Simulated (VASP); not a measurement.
# Tm: magnetic orders

Is Tm a ferromagnet or an antiferromagnet at this level? The start is a cell from a database of measured crystal structures.

Program: VASP 6.6.1. Level of theory: PBE, spin-polarised, from parallel moments; plane waves and PAW (Tm), in the first sound run; inputs show where later runs differ. Results are calculated unless marked as measured.

Most raw output is cut from this account.

**1. The structure**

The structure is hexagonal, space group P6_3/mmc (No. 194). Conventional cell: a = 3.538 Å, b = 3.538 Å, c = 5.555 Å, α = 90.00°, β = 90.00°, γ = 120.00°. Tm has 12 Tm at 3.45 to 3.54 Å nearest.

Coordinates:

```cif
data_structure
_symmetry_space_group_name_H-M 'P6_3/mmc'
_symmetry_Int_Tables_number 194
_cell_length_a 3.5375
_cell_length_b 3.5375
_cell_length_c 5.5546
_cell_angle_alpha 90.000
_cell_angle_beta 90.000
_cell_angle_gamma 120.000
_cell_volume 60.20
loop_
_atom_site_label
_atom_site_type_symbol
_atom_site_symmetry_multiplicity
_atom_site_Wyckoff_symbol
_atom_site_fract_x
_atom_site_fract_y
_atom_site_fract_z
_atom_site_occupancy
Tm1 Tm 2 c 0.66667 0.33333 0.75000 1
```

**2. Magnetic order, start order fm, signs ++++**

Each run starts from other signs of the moments at the same geometry and cutoff; gentle mixing helps it keep them. Any wave vector in a name is a fraction of the reciprocal vectors of the first cell as typed.

Input file INCAR:

```
SYSTEM = Tm
PREC = Accurate
ENCUT = 420
EDIFF = 1E-06
NELM = 150
ISMEAR = 1
SIGMA = 0.1
LREAL = .FALSE.
ALGO = Normal
GGA = PE
NBANDS = 64
ISPIN = 2
MAGMOM = 2 2 2 2
LASPH = .TRUE.
LMAXMIX = 6
AMIX = 0.2
BMIX = 1E-04
AMIX_MAG = 0.8
BMIX_MAG = 1E-04
LORBIT = 11
LWAVE = .FALSE.
LCHARG = .TRUE.
```

Input file POSCAR:

```
Tm
1.0
    7.0750000000      0.0000000000      0.0000000000
   -1.7687500000      3.0635648659      0.0000000000
    0.0000000000      0.0000000000      5.5546000000
Tm
4
Direct
    0.3333333334      0.3333333333      0.7500000000
    0.8333333334      0.3333333333      0.7500000000
    0.1666666666      0.6666666667      0.2500000000
    0.6666666667      0.6666666667      0.2500000000
```

Input file KPOINTS:

```
Automatic mesh
0
Gamma
6 6 3
0 0 0
```

PAW data sets: Tm (PBE family, release 64).

The run is started by

```bash
$ mpirun -np 1 vasp_std
```

It took 7.1 min on 1 MPI rank of Intel Xeon 6975P-C (Granite Rapids), shared host; peak memory 0.41 GiB.

The magnetic state follows from one typed start and may not be the lowest. The k-mesh is coarse for a metal. Without U or exact exchange the f electrons of Tm come out too delocalised, which can shrink the cell and pin f bands at the Fermi level.

Numbers from this step:

| Quantity | Value |
| --- | --- |
| electronic cycles | 35 |
| electrons | 92 |
| free energy (TOTEN) | -15.91 eV |
| energy at zero smearing | -15.92 eV |
| Fermi energy | 2.235 eV |
| moment of the cell, from the last line of the log | 4.438 μB |
| labelled metallic, from the levels on this mesh | yes |

Spin moment in the PAW sphere by atom:

| atom | spin moment in the PAW sphere (μB) |
| --- | --- |
| Tm1 | 1.23 |
| Tm2 | 1.23 |
| Tm3 | 1.23 |
| Tm4 | 1.23 |

Spin density in the ac plane at fractional y = 0.333, with atoms of Tm within 0.2 Å of it.

Values in e/Å³, 8 rows by 16 columns, each cell a mean:
```
0.0 0.0 0.0 0.0 0.0 0.2 0.0 0.0 0.0 0.0 0.0 0.0 0.0 0.2 0.0 0.0
0.0 0.0 0.0 0.0 0.7 1.5 0.8 0.0 0.0 0.0 0.0 0.0 0.7 1.5 0.8 0.0
0.0 0.0 0.0 0.0 0.4 1.1 0.5 0.0 0.0 0.0 0.0 0.0 0.4 1.1 0.5 0.0
0.0 0.0 0.0 0.0 0.0 0.0 0.0 0.0 0.0 0.0 0.0 0.0 0.0 0.0 0.0 0.0
0.0 0.0 0.0 0.0 0.0 0.0 0.0 0.0 0.0 0.0 0.0 0.0 0.0 0.0 0.0 0.0
0.0 0.0 0.0 0.0 0.0 0.0 0.0 0.0 0.0 0.0 0.0 0.0 0.0 0.0 0.0 0.0
0.0 0.0 0.0 0.0 0.0 0.0 0.0 0.0 0.0 0.0 0.0 0.0 0.0 0.0 0.0 0.0
0.0 0.0 0.0 0.0 0.0 0.0 0.0 0.0 0.0 0.0 0.0 0.0 0.0 0.0 0.0 0.0
```
Columns run along a (7.1 Å), rows up along c (5.6 Å). Atoms in or near the plane, at fractional coordinates: Tm at (0.33, 0.75), Tm at (0.83, 0.75).

Valence density in the ac plane at fractional y = 0.333, with atoms of Tm within 0.2 Å of it. It is the smooth field of the valence electrons, not physical close to the nuclei.

Ten steps, logarithmic in the rise over the least value, from '0' (0 e/Å³) to '9' (19 e/Å³), each cell a mean:
```
00000121100000012110
00001466410000146641
00013799730001379973
00014899840001489984
00013799730001379973
00001466410000146641
00000111100000011110
00000000000000000000
00000000000000000000
01100000000110000000
12210000001221000000
12210000001221000000
01100000000110000000
00000000000000000000
00000000000000000000
```
Columns run along a (7.1 Å), rows up along c (5.6 Å). Atoms in or near the plane, at fractional coordinates: Tm at (0.33, 0.75), Tm at (0.83, 0.75).

The largest moment at the end is 1.23 μB, and the cell's total moment is 4.44 μB.

**3. Magnetic order, start order AFM 1, signs ++--**

This step: PBE, spin-polarised, from moments of both signs; plane waves and PAW (Tm) (VASP 6.6.1).

INCAR, as its differences from that of step 2:

```diff
@@ -12,3 +12,3 @@
 ISPIN = 2
-MAGMOM = 2 2 2 2
+MAGMOM = 2 2 -2 -2
 LASPH = .TRUE.
```

POSCAR is that of step 2.

KPOINTS is that of step 2.

The run is started by

```bash
$ mpirun -np 1 vasp_std
```

Elapsed: 8.3 min, on 1 MPI rank; peak memory 0.42 GiB.

This step gave:

| Quantity | Value |
| --- | --- |
| electronic cycles | 42 |
| free energy (TOTEN) | -15.89 eV |
| energy at zero smearing | -15.89 eV |
| Fermi energy | 2.254 eV |

Spin moment in the PAW sphere by atom:

| atom | spin moment in the PAW sphere (μB) |
| --- | --- |
| Tm1 | 1.30 |
| Tm2 | 1.30 |
| Tm3 | -1.30 |
| Tm4 | -1.30 |

Spin density in the ac plane at fractional y = 0.333, with atoms of Tm within 0.2 Å of it.

Values in e/Å³, 8 rows by 16 columns, each cell a mean:
```
0.0 0.0 0.0 0.0 0.0 0.1 0.0 0.0 0.0 0.0 0.0 0.0 0.0 0.1 0.0 0.0
0.0 0.0 0.0 0.0 0.6 1.4 0.8 0.1 0.0 0.0 0.0 0.0 0.6 1.4 0.8 0.1
0.0 0.0 0.0 0.0 0.4 0.9 0.5 0.0 0.0 0.0 0.0 0.0 0.4 0.9 0.5 0.0
0.0 0.0 0.0 0.0 0.0 0.0 0.0 0.0 0.0 0.0 0.0 0.0 0.0 0.0 0.0 0.0
0.0 0.0 0.0 0.0 0.0 0.0 0.0 0.0 0.0 0.0 0.0 0.0 0.0 0.0 0.0 0.0
0.0 0.0 0.0 0.0 0.0 0.0 0.0 0.0 0.0 0.0 0.0 0.0 0.0 0.0 0.0 0.0
0.0 0.0 0.0 0.0 0.0 0.0 0.0 0.0 0.0 0.0 0.0 0.0 0.0 0.0 0.0 0.0
0.0 0.0 0.0 0.0 0.0 0.0 0.0 0.0 0.0 0.0 0.0 0.0 0.0 0.0 0.0 0.0
```
Columns run along a (7.1 Å), rows up along c (5.6 Å). Atoms in or near the plane, at fractional coordinates: Tm at (0.33, 0.75), Tm at (0.83, 0.75).

Valence density in the ac plane at fractional y = 0.333, with atoms of Tm within 0.2 Å of it. It is the smooth field of the valence electrons, not physical close to the nuclei.

Values in e/Å³, 8 rows by 16 columns, each cell a mean:
```
 0  0  0  0  1  2  1  0  0  0  0  0  1  2  1  0
 0  0  0  1  9 16 10  2  0  0  0  1  9 16 10  2
 0  0  0  1  6 12  7  1  0  0  0  1  6 12  7  1
 0  0  0  0  0  1  0  0  0  0  0  0  0  1  0  0
 0  0  0  0  0  0  0  0  0  0  0  0  0  0  0  0
 0  0  0  0  0  0  0  0  0  0  0  0  0  0  0  0
 0  0  0  0  0  0  0  0  0  0  0  0  0  0  0  0
 0  0  0  0  0  0  0  0  0  0  0  0  0  0  0  0
```
Columns run along a (7.1 Å), rows up along c (5.6 Å). Atoms in or near the plane, at fractional coordinates: Tm at (0.33, 0.75), Tm at (0.83, 0.75).

EDIFF was met while the residual of the charge density, rms(c), still stood at 0.05, so the density had not settled and the numbers of this run are doubtful.

The largest moment at the end is 1.30 μB, and the cell's total moment is 0.00 μB.

**4. Magnetic order, start order AFM 2, signs +-+-**

INCAR, as its differences from that of step 3:

```diff
@@ -12,3 +12,3 @@
 ISPIN = 2
-MAGMOM = 2 2 -2 -2
+MAGMOM = 2 -2 2 -2
 LASPH = .TRUE.
@@ -21,2 +21,2 @@
 LWAVE = .FALSE.
-LCHARG = .TRUE.
+LCHARG = .FALSE.
```

POSCAR is that of step 3.

KPOINTS is that of step 3.

The run is started by

```bash
$ mpirun -np 1 vasp_std
```

The job ended after 9.8 min (1 MPI rank; peak memory 0.41 GiB).

Spin moment in the PAW sphere by atom:

| atom | spin moment in the PAW sphere (μB) |
| --- | --- |
| Tm1 | 1.30 |
| Tm2 | -1.30 |
| Tm3 | 1.30 |
| Tm4 | -1.30 |

EDIFF was met while the residual of the charge density, rms(c), still stood at 0.10, so the density had not settled and the numbers of this run are doubtful.

The largest moment at the end is 1.30 μB, and the cell's total moment is 0.00 μB.

**5. Magnetic order, start order AFM 3, signs +--+**

INCAR, as its differences from that of step 4:

```diff
@@ -12,3 +12,3 @@
 ISPIN = 2
-MAGMOM = 2 -2 2 -2
+MAGMOM = 2 -2 -2 2
 LASPH = .TRUE.
```

POSCAR is that of step 4.

KPOINTS is that of step 4.

The run is started by

```bash
$ mpirun -np 1 vasp_std
```

Elapsed: 7.8 min, on 1 MPI rank; peak memory 0.42 GiB.

EDIFF was met while the residual of the charge density, rms(c), still stood at 0.08, so the density had not settled and the numbers of this run are doubtful.

The largest moment at the end is 1.31 μB, and the cell's total moment is 0.00 μB.

**6. Magnetic order, start order ferri 4, signs +++-**

INCAR, as its differences from that of step 5:

```diff
@@ -12,3 +12,3 @@
 ISPIN = 2
-MAGMOM = 2 -2 -2 2
+MAGMOM = 2 2 2 -2
 LASPH = .TRUE.
```

POSCAR is that of step 5.

KPOINTS is that of step 5.

The run is started by

```bash
$ mpirun -np 1 vasp_std
```

The job ended after 20 min (1 MPI rank; peak memory 0.42 GiB).

The run was stopped at its time limit, so it gives no result of its own.

**7. No spin polarisation**

This step: PBE, no spin polarisation; plane waves and PAW (Tm) (VASP 6.6.1).

A run without spin shows what magnetism as such gains.

Input file INCAR:

```
SYSTEM = Tm
PREC = Accurate
ENCUT = 420
EDIFF = 1E-06
NELM = 150
ISMEAR = 1
SIGMA = 0.1
LREAL = .FALSE.
ALGO = Normal
GGA = PE
NBANDS = 57
LASPH = .TRUE.
LORBIT = 11
LWAVE = .FALSE.
LCHARG = .FALSE.
AMIX = 0.2
BMIX = 1E-04
AMIX_MAG = 0.8
BMIX_MAG = 1E-04
```

POSCAR is that of step 6.

KPOINTS is that of step 6.

The run is started by

```bash
$ mpirun -np 1 vasp_std
```

Run time: 14 min. Hardware: 1 MPI rank; peak memory 0.27 GiB.

The electronic loop did not meet EDIFF within NELM cycles, so this run is left out of the comparison.

**8. Summary**

This step: collinear magnetic orders, PBE; plane waves and PAW (VASP 6.6.1).

This step runs nothing: it gathers the runs above.

This step gave:

```
mean moment in the lowest run         : 1.231 μB
constant fitted for the nearest pairs : 0.5728 meV
```

Orders, by row:

| order | signs | energy above the lowest (meV/magnetic atom) | total moment (μB) | mean moment on carriers (μB) | gap on the mesh (eV) | signs at the end, of the atoms given a moment |
| --- | --- | --- | --- | --- | --- | --- |
| fm | ++++ | 0 | 4.438 | 1.231 | 0 | ++++ |
| afm 1 | ++-- | 6.14 | 0 | 1.305 | 0 | ++-- |
| afm 2 | +-+- | 6.83 | 0 | 1.298 | 0 | +-+- |
| afm 3 | +--+ | 5.27 | 0 | 1.308 | 0 | +--+ |

E = E0 - sum over pairs, each once, of J e_i.e_j with unit vectors; J > 0 favours parallel moments; fitted to the orders that kept their signs. Exchange, by row:

| pair | distance, in the start or the relaxed cell (Å) | J (meV) |
| --- | --- | --- |
| Tm-Tm | 3.45 | 0.573 |
| Tm-Tm | 3.54 | 0.744 |
| Tm-Tm | 4.94 | 0.451 |

**9. What came out**

| Quantity | Value |
| --- | --- |
| mean moment in the lowest run | 1.23 μB |
| constant fitted for the nearest pairs | 0.573 meV |

The 4f electrons of Tm run in the valence without U or exact exchange, which tends to pin them at the Fermi level with wrong fillings; moments, orders and energies that hang on them are not reliable. In 3 of the runs the charge density had not settled when EDIFF was met, so their numbers are doubtful. The lowest run started as fm and holds 1.23 μB on average over the atoms that were given a moment; the next state, from afm 3, lies 5.3 meV a magnetic atom higher. It ends with the signs ++++ and a net moment of 4.44 μB a cell: the moments given at the start all parallel. All states stand under about 2.6 GPa at this cell, which can move the order. The fit has as many unknowns as energies, so it is exact by construction; shells that turn over together are lumped into one constant, and others are left out. On this k mesh the moments and energy differences of a metal are not converged, and no denser mesh was tried, so the order found is tentative. The order ferri 4 ran without a converged result and may lie lower. No other collinear orders were tried, and their comparison leaves spin-orbit coupling out.

**Getting the failed run to converge**

The single point in step 7 didn't reach self-consistency in the 150 steps that NELM allowed. Late in its longest cycle it stood at:

```text
DAV: 148    -0.155475191594E+02   -0.29977E+00   -0.86069E+00  5041   0.386E+01    0.347E+00
DAV: 149    -0.152058710267E+02    0.34165E+00   -0.63561E-01  4871   0.301E+01    0.376E+00
DAV: 150    -0.155306357943E+02   -0.32476E+00   -0.85084E+00  5104   0.381E+01
```

VASP says so:

```text
 -----------------------------------------------------------------------------
|                                                                             |
|           W    W    AA    RRRRR   N    N  II  N    N   GGGG   !!!           |
|           W    W   A  A   R    R  NN   N  II  NN   N  G    G  !!!           |
|           W    W  A    A  R    R  N N  N  II  N N  N  G       !!!           |
|           W WW W  AAAAAA  RRRRR   N  N N  II  N  N N  G  GGG   !            |
|           WW  WW  A    A  R   R   N   NN  II  N   NN  G    G                |
|           W    W  A    A  R    R  N    N  II  N    N   GGGG   !!!           |
|                                                                             |
|     The electronic self-consistency was not achieved in the given           |
|     number of steps (NELM). The forces and other quantities evaluated       |
|     might not be reliable so examine the results carefully. If you find     |
|     spurious results, we suggest increasing NELM, if you were close to      |
|     convergence or switching to a different ALGO or adjusting the           |
|     density mixing parameters otherwise.                                    |
|                                                                             |
 -----------------------------------------------------------------------------
```

The new tries, beside the failed run:

| run | outcome | wall time |
| --- | --- | --- |
| first run | not converged after 150 cycles | 14 min |
| the same settings | not converged after 150 cycles | 7 min |
| more electronic steps | not converged after 400 cycles | 18 min |
| gentler mixing of the density and more electronic steps | not converged after 400 cycles | 18 min |
| direct minimisation of the orbitals in place of density mixing and more electronic steps | converged after 74 cycles | 3.7 min |

The first run was on 1 MPI rank of Intel Xeon 6975P-C (Granite Rapids), shared host. The new runs used another build of VASP 6.6.1, on 4 MPI ranks of AMD EPYC (Zen 3) in a virtual machine, shared host. The input that worked differs from the first in these lines:

```diff
-NELM = 150
+NELM = 400
-ALGO = Normal
+ALGO = All
+KPAR = 4
+ISEARCH = 1
```

KPAR shares the k points among the ranks. Started by `mpirun -np 4 vasp_std`, it ends with:

```text
SDA:  74    -0.146089429331E+02   -0.42229E-06    0.74270E-05  1824   0.149E-04   0.175E-04
 gam= 0.000 g(H,U,f)=  0.681E-05 0.725E-05 0.864E-06 ort(H,U,f) = 0.101E-04 0.655E-05 0.787E-06
 gam= 0.000 trial= 0.310  step=  0.1081 mean=  0.3096
 final diagonalization occupied
   1 F= -.14608943E+02 E0= -.14617585E+02  d E =0.259274E-01
```

Among its results: energy -14.6176 eV; no gap; pressure 2.05 GPa.

[Lines on the potential files, build, host, timing and source positions are cut from VASP's logs without a mark.]

[Logs are printed without paths, hosts, clocks, repeated set-up lines and the standing remarks that a program may print on its own settings, such as how far it seeks lower states.]

[Hosts, paths, dates, database ids (printed as entryN), source tags and the programs' standing remarks are cut or masked in the printed files.]

[In band tables of VASP the shares of atoms and orbitals are scaled to a sum of 1 inside the atoms' spheres.]

[Runs that stopped without an error message from VASP are left out.]
